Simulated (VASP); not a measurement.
# A VASP study of Co2Cl (TPSS + D3(BJ)): structure first, properties next, part 2 of 2

What structure does Co2Cl take at this level, and what are its properties? The cell is invented: other elements were put on sites of a known structure type. It may not be a known or stable phase. Left out of this account: at least 3 further runs (self-consistent run: a volume scan without its fit; self-consistent run: a spoilt try).

VASP 6.6.1, plane waves and PAW; the level of theory is named at each step.

So far. Step 3 (Relaxing cell and atoms (TPSS + D3(BJ))): It ends with a largest force of 0.004 eV/Å and a pressure of 0.06 GPa. Step 4 (Single point with fields (TPSS + D3(BJ))): In this run the pressure is 0.02 GPa, small enough to go on; single stress components reach 0.06 GPa. The relaxed cell has a = 2.748, c = 5.633 Å (conventional setting).

### 5. Bands along the symmetry lines (TPSS + D3(BJ)) (continued)

Both spin channels agree. The electronic bands at the labelled points (eV, zero at the Fermi level; # counts the bands kept in this run):

| point | #8 | #9 | #10 | #11 | #12 | #13 | #14 | #15 |
| --- | --- | --- | --- | --- | --- | --- | --- | --- |
| Γ | -2.17 | -1.90 | -1.90 | -1.58 | 0.41 | 0.41 | 0.56 | 4.91 |
| 0.47 of the way | -2.48 | -1.84 | -1.81 | -1.20 | 0.07 | 0.24 | 0.50 | 4.55 |
| X | -2.22 | -1.84 | -0.52 | -0.45 | 0.24 | 0.24 | 1.27 | 1.66 |
| 0.53 of the way | -2.04 | -1.15 | -1.04 | -0.44 | -0.26 | 0.30 | 2.79 | 3.23 |
| M | -1.08 | -0.78 | -0.78 | -0.46 | -0.10 | 0.03 | 2.00 | 4.65 |
| 0.47 of the way | -2.26 | -1.60 | -1.14 | -0.91 | -0.06 | 0.09 | 0.45 | 3.93 |
| Γ | -2.17 | -1.90 | -1.90 | -1.58 | 0.41 | 0.41 | 0.56 | 4.91 |
| 0.47 of the way | -2.17 | -2.02 | -2.02 | -1.80 | 0.52 | 0.52 | 0.56 | 2.93 |
| Z | -2.35 | -2.17 | -2.16 | -2.16 | 0.56 | 0.65 | 0.65 | 1.59 |
| 0.47 of the way | -2.34 | -1.98 | -1.73 | -1.23 | 0.22 | 0.47 | 0.64 | 2.70 |
| R | -2.14 | -1.91 | -0.71 | -0.45 | 0.18 | 0.28 | 1.27 | 3.72 |
| 0.47 of the way | -2.52 | -1.52 | -0.73 | -0.28 | -0.08 | 0.04 | 1.42 | 3.21 |
| A | -1.65 | -1.08 | -0.29 | 0.03 | 0.10 | 0.10 | 2.23 | 2.23 |
| 0.47 of the way | -2.33 | -1.58 | -1.24 | -0.83 | -0.38 | 0.34 | 1.00 | 3.87 |
| Z | -2.35 | -2.17 | -2.16 | -2.16 | 0.56 | 0.65 | 0.65 | 1.59 |
| jump to X | -2.22 | -1.84 | -0.52 | -0.45 | 0.24 | 0.24 | 1.27 | 1.66 |
| 0.47 of the way | -2.14 | -1.87 | -0.59 | -0.49 | 0.21 | 0.26 | 1.39 | 1.95 |
| R | -2.14 | -1.91 | -0.71 | -0.45 | 0.18 | 0.28 | 1.27 | 3.72 |
| jump to M | -1.08 | -0.78 | -0.78 | -0.46 | -0.10 | 0.03 | 2.00 | 4.65 |
| 0.47 of the way | -1.08 | -0.92 | -0.44 | -0.44 | -0.18 | 0.03 | 2.16 | 3.25 |
| A | -1.65 | -1.08 | -0.29 | 0.03 | 0.10 | 0.10 | 2.23 | 2.23 |

Of the projections kept (Co, Cl), the largest for each band there, as a share of the weight inside these atoms' spheres; weight between the spheres isn't counted:

| point | #8 | #9 | #10 | #11 | #12 | #13 | #14 | #15 |
| --- | --- | --- | --- | --- | --- | --- | --- | --- |
| Γ | Co 1.00 | Co 0.75 | Co 0.75 | Co 0.93 | Co 0.94 | Co 0.94 | Co 1.00 | Co 0.64 |
| X | Co 0.95 | Co 0.56 | Co 1.00 | Co 0.95 | Co 0.88 | Co 1.00 | Co 0.90 | Co 0.99 |
| M | Co 1.00 | Co 0.99 | Co 0.99 | Co 1.00 | Co 0.80 | Co 1.00 | Co 1.00 | Co 1.00 |
| Γ | Co 1.00 | Co 0.75 | Co 0.75 | Co 0.93 | Co 0.94 | Co 0.94 | Co 1.00 | Co 0.64 |
| Z | Co 0.88 | Co 1.00 | Co 0.82 | Co 0.82 | Co 1.00 | Co 0.91 | Co 0.91 | Co 0.80 |
| R | Co 0.99 | Co 0.56 | Co 0.97 | Co 0.98 | Co 1.00 | Co 0.87 | Co 1.00 | Co 0.70 |

There is no gap at this level.

Of the bands kept, 3 cross the Fermi level on this path.

### 6. Total and projected DOS (TPSS + D3(BJ))

Here the states are counted by energy and projected on the atoms. The mesh is finer than in the run before.

Contents of INCAR:

```
SYSTEM = Co2Cl
PREC = Accurate
ENCUT = 400
EDIFF = 1E-06
NELM = 100
ISMEAR = -5
SIGMA = 0.05
LREAL = .FALSE.
ALGO = Normal
METAGGA = TPSS
IVDW = 12
LASPH = .TRUE.
NBANDS = 27
ISPIN = 2
MAGMOM = 1.874 -1.874 0
LMAXMIX = 4
LORBIT = 11
LWAVE = .FALSE.
LCHARG = .FALSE.
NEDOS = 2001
```

Contents of POSCAR:

```
Co2Cl
1.0
    2.7475876590      0.0000000000      0.0000000000
    0.0000000000      2.7475876590      0.0000000000
    0.0000000000      0.0000000000      5.6325557238
Co Cl
2 1
Direct
    0.5000000000      0.5000000000      0.7048318973
    0.5000000000      0.5000000000      0.2951681027
    0.0000000000      0.0000000000      0.0000000000
```

Contents of KPOINTS:

```
Automatic mesh
0
Gamma
12 12 6
0 0 0
```

The projector-augmented-wave data sets are Co and Cl (PBE family, release 64).

Launch:

```console
$ mpirun -np 1 vasp_std
```

The job ended after 12 min (1 MPI rank of Intel Xeon Platinum 8488C (Sapphire Rapids), shared host; peak memory 0.26 GiB).

With tetrahedra the forces and stress of a metal are not exact derivatives of the energy.

Numbers from this step:

```yaml
scf_cycles: 18
irreducible_k_points: 112
free_energy_toten: -35.57 eV
fermi_energy: 8.441 eV
pressure: -0.008138 GPa
dos_at_the_fermi_level_one_point_of_the_energy_grid: 4.209 states/eV/cell
```

The density of states has structure finer than the step of the table below, so its rows give means over 0.5 eV, whole bins alone (the curve runs from -12.0 to 6.72 eV). Peaks (eV: height): total -2.78: 18.2, -2.59: 20.6, -2.43: 7.99, -0.52: 6.28, 0.20: 9.71; Co d -2.78: 15.6, -2.59: 18.2, -2.43: 6.91, -0.52: 5.54, 0.20: 8.58; Cl p -8.51: 0.914, -7.16: 1.27, -6.46: 0.803, -3.92: 0.628, -2.59: 0.482, -2.22: 0.483, -1.99: 0.636.

States under -12.0 eV and over 6.7 eV are left out; both spin channels agree and are summed. Density of states against energy, zero at the Fermi level; means over each step; values in states/eV/cell:

| energy (eV) | total | Co d | Cl p |
| --- | --- | --- | --- |
| -10.5 | 0 | 0 | 0 |
| -10.0 | 0.113 | 0.00334 | 0.0529 |
| -9.5 | 0.571 | 0.0196 | 0.270 |
| -9.0 | 0.906 | 0.0336 | 0.412 |
| -8.5 | 1.57 | 0.0737 | 0.729 |
| -8.0 | 1.03 | 0.0614 | 0.491 |
| -7.5 | 1.40 | 0.109 | 0.684 |
| -7.0 | 1.66 | 0.173 | 0.825 |
| -6.5 | 1.14 | 0.190 | 0.555 |
| -6.0 | 0.532 | 0.0766 | 0.262 |
| -5.5 | 0.538 | 0.0889 | 0.254 |
| -5.0 | 0.557 | 0.116 | 0.239 |
| -4.5 | 0.798 | 0.218 | 0.308 |
| -4.0 | 1.89 | 0.734 | 0.440 |
| -3.5 | 3.44 | 2.19 | 0.306 |
| -3.0 | 7.13 | 6.02 | 0.174 |
| -2.5 | 7.49 | 6.46 | 0.218 |
| -2.0 | 4.20 | 3.21 | 0.393 |
| -1.5 | 2.98 | 2.35 | 0.111 |
| -1.0 | 3.33 | 2.67 | 0.0866 |
| -0.5 | 3.08 | 2.65 | 0.0677 |
| 0.0 | 5.74 | 5.08 | 0.174 |
| 0.5 | 3.85 | 3.31 | 0.200 |
| 1.0 | 1.09 | 0.598 | 0.0846 |
| 1.5 | 0.685 | 0.265 | 0.0363 |
| 2.0 | 0.424 | 0.105 | 0.0152 |
| 2.5 | 0.618 | 0.141 | 0.0286 |
| 3.0 | 1.29 | 0.267 | 0.0894 |
| 3.5 | 1.78 | 0.308 | 0.157 |
| 4.0 | 1.21 | 0.174 | 0.122 |
| 4.5 | 0.917 | 0.122 | 0.0807 |
| 5.0 | 0.754 | 0.101 | 0.0477 |
| 5.5 | 0.884 | 0.105 | 0.0511 |
| 6.0 | 1.18 | 0.127 | 0.0720 |

The finer mesh and the other smearing move the Fermi level by +0.03 eV from the 8×8×4 run, a small shift, which tests the Fermi level alone. Of the states within 0.3 eV of the Fermi level, the largest shares in the PAW spheres are Co d 89 %. The rest lies in smaller channels or between the spheres.

### 7. Band structure (TB-mBJ)

This step: TB-mBJ, spin-polarised from an antiferromagnetic start; plane waves and PAW (Co, Cl); invented cell (VASP 6.6.1).

The mesh alone shows little of the dispersion and can miss band extrema, so KPOINTS_OPT adds a path through the symmetry points after the self-consistent cycle. TB-mBJ is a local potential fitted to gaps: it costs far less than a hybrid but gives no energy.

Contents of INCAR:

```
SYSTEM = Co2Cl
PREC = Accurate
ENCUT = 400
EDIFF = 1E-06
NELM = 150
ISMEAR = -1
SIGMA = 0.05
LREAL = .FALSE.
ALGO = Normal
METAGGA = MBJ
LASPH = .TRUE.
NBANDS = 27
ISPIN = 2
MAGMOM = 1.874 -1.874 0
LMAXMIX = 4
LORBIT = 11
LWAVE = .FALSE.
LCHARG = .FALSE.
```

POSCAR is that of step 6.

Contents of KPOINTS:

```
Automatic mesh
0
Gamma
8 8 4
0 0 0
```

Contents of KPOINTS_OPT:

```
Line mode
16
Line-mode
Reciprocal
  0.00000000   0.00000000   0.00000000 GAMMA
  0.00000000   0.50000000   0.00000000 X

  0.00000000   0.50000000   0.00000000 X
  0.50000000   0.50000000   0.00000000 M

  0.50000000   0.50000000   0.00000000 M
  0.00000000   0.00000000   0.00000000 GAMMA

  0.00000000   0.00000000   0.00000000 GAMMA
  0.00000000   0.00000000   0.50000000 Z

  0.00000000   0.00000000   0.50000000 Z
  0.00000000   0.50000000   0.50000000 R

  0.00000000   0.50000000   0.50000000 R
  0.50000000   0.50000000   0.50000000 A

  0.50000000   0.50000000   0.50000000 A
  0.00000000   0.00000000   0.50000000 Z

  0.00000000   0.50000000   0.00000000 X
  0.00000000   0.50000000   0.50000000 R

  0.50000000   0.50000000   0.00000000 M
  0.50000000   0.50000000   0.50000000 A
```

Launch:

```console
$ mpirun -np 1 vasp_std
```

It took 22 min on 1 MPI rank; peak memory 0.22 GiB.

The electronic loop ended without reaching EDIFF, so its numbers are not used.

### 8. Results

```yaml
relaxed_volume: 14.17 Å³/atom
relaxed_conventional_cell_a_b_c: 2.748, 2.748, 5.633 Å
space_group_after_relaxing_within_0p02_a: P4/mmm (No. 123)
moment_of_the_cell_12x12x6_mesh: 0 μB
largest_site_moment_12x12x6_mesh: 1.88 μB on Co1
band_gap: none, a metal
dos_at_the_fermi_level: 4.21 states/eV/cell
```

In words: With TPSS + D3(BJ), Co2Cl relaxes to 14.17 Å³/atom in space group P4/mmm, comes out as a metal and keeps moments of up to 1.88 μB (12×12×6 mesh). Not obtained: band structure (TB-mBJ), because the run did not converge. Bands along the symmetry lines (TPSS + D3(BJ)): Of the bands kept, 3 cross the Fermi level on this path. The k-sampling is coarse for a metal, so the Fermi level, moments, pressures and the shape of the cell carry errors. Only the typed magnetic starts were tried, so the magnetic ground state may differ and with it the other results. No search among competing phases was made. All values are for a static lattice at zero temperature.

### Going back to the run that failed

The band run in step 7 didn't reach self-consistency in the 150 steps that NELM allowed. Late in its longest cycle it stood at:

```text
DAV: 142     0.148923378448E+03    0.42587E+02   -0.16823E+03  8502   0.265E+02    0.495E+02
DAV: 143    -0.344249493516E+01   -0.15237E+03   -0.35849E+03  8240   0.407E+02    0.539E+02
DAV: 144    -0.495814625279E+04   -0.49547E+04   -0.47689E+04  8791   0.115E+03BRMIX: very serious problems
```

VASP says so:

```text
 -----------------------------------------------------------------------------
|                                                                             |
|           W    W    AA    RRRRR   N    N  II  N    N   GGGG   !!!           |
|           W    W   A  A   R    R  NN   N  II  NN   N  G    G  !!!           |
|           W    W  A    A  R    R  N N  N  II  N N  N  G       !!!           |
|           W WW W  AAAAAA  RRRRR   N  N N  II  N  N N  G  GGG   !            |
|           WW  WW  A    A  R   R   N   NN  II  N   NN  G    G                |
|           W    W  A    A  R    R  N    N  II  N    N   GGGG   !!!           |
|                                                                             |
|     The electronic self-consistency was not achieved in the given           |
|     number of steps (NELM). The forces and other quantities evaluated       |
|     might not be reliable so examine the results carefully. If you find     |
|     spurious results, we suggest increasing NELM, if you were close to      |
|     convergence or switching to a different ALGO or adjusting the           |
|     density mixing parameters otherwise.                                    |
|                                                                             |
 -----------------------------------------------------------------------------
```

The new tries, beside the failed run:

| run | outcome | wall time |
| --- | --- | --- |
| first run | not converged after 150 cycles | 22 min |
| the same settings | not converged after 150 cycles | 2.5 min |
| gentler mixing of the density and more electronic steps | not converged after 500 cycles | 8.4 min |
| the data sets Co_sv_GW + Cl_GW at 520 eV and more electronic steps | not converged after 300 cycles | 12 min |
| the data sets Co_sv_GW + Cl_GW at 520 eV and more electronic steps | not converged after 300 cycles | 13 min |
| the data sets Co_sv_GW + Cl_GW at 520 eV, gentler mixing of the density and more electronic steps | converged after 197 cycles | 8.2 min |

The first run was on 1 MPI rank of Intel Xeon Platinum 8488C (Sapphire Rapids), shared host. The new runs used another build of VASP 6.6.1, on 4 MPI ranks of AMD EPYC (Zen 4) in a virtual machine, shared host. The input that worked differs from the first in these lines:

```diff
-ENCUT = 400
+ENCUT = 520
-NELM = 150
+NELM = 300
-NBANDS = 27
+KPAR = 4
+AMIX = 0.1
+BMIX = 1
+AMIN = 0.01
```

KPAR shares the k points among the ranks. Started by `mpirun -np 4 vasp_std`, it ends with:

```text
DAV: 195     0.198476492450E+03    0.57090E-03   -0.46831E-05  7896   0.246E-01    0.209E-02
DAV: 196     0.198476509760E+03    0.17310E-04   -0.79001E-06  4936   0.423E-02    0.173E-02
DAV: 197     0.198476508832E+03   -0.92773E-06   -0.51384E-07  2264   0.195E-02
   1 F= 0.19847651E+03 E0= 0.19849386E+03  d E =-.347095E-01  mag=     0.0000
```

Among its results: no gap. The run that converged has the data sets Co_sv_GW and Cl_GW in place of Co and Cl. Gentler mixing on the first data sets didn't help. The new run's energies have another zero than those of runs on the first data sets. The atoms that started with a large moment end with +2.09 and -2.09 μB. A cycle that is hard to converge can have several self-consistent states close together, and this doesn't show that it found the lowest.

[Lines on the potential files, build, host, timing and source positions are cut from VASP's logs without a mark.]

[Logs are printed without paths, hosts, clocks, repeated set-up lines and the standing remarks that a program may print on its own settings, such as how far it seeks lower states.]

[Hosts, paths, dates, database ids (printed as entryN), source tags and the programs' standing remarks are cut or masked in the printed files.]

[In band tables of VASP the shares of atoms and orbitals are scaled to a sum of 1 inside the atoms' spheres.]
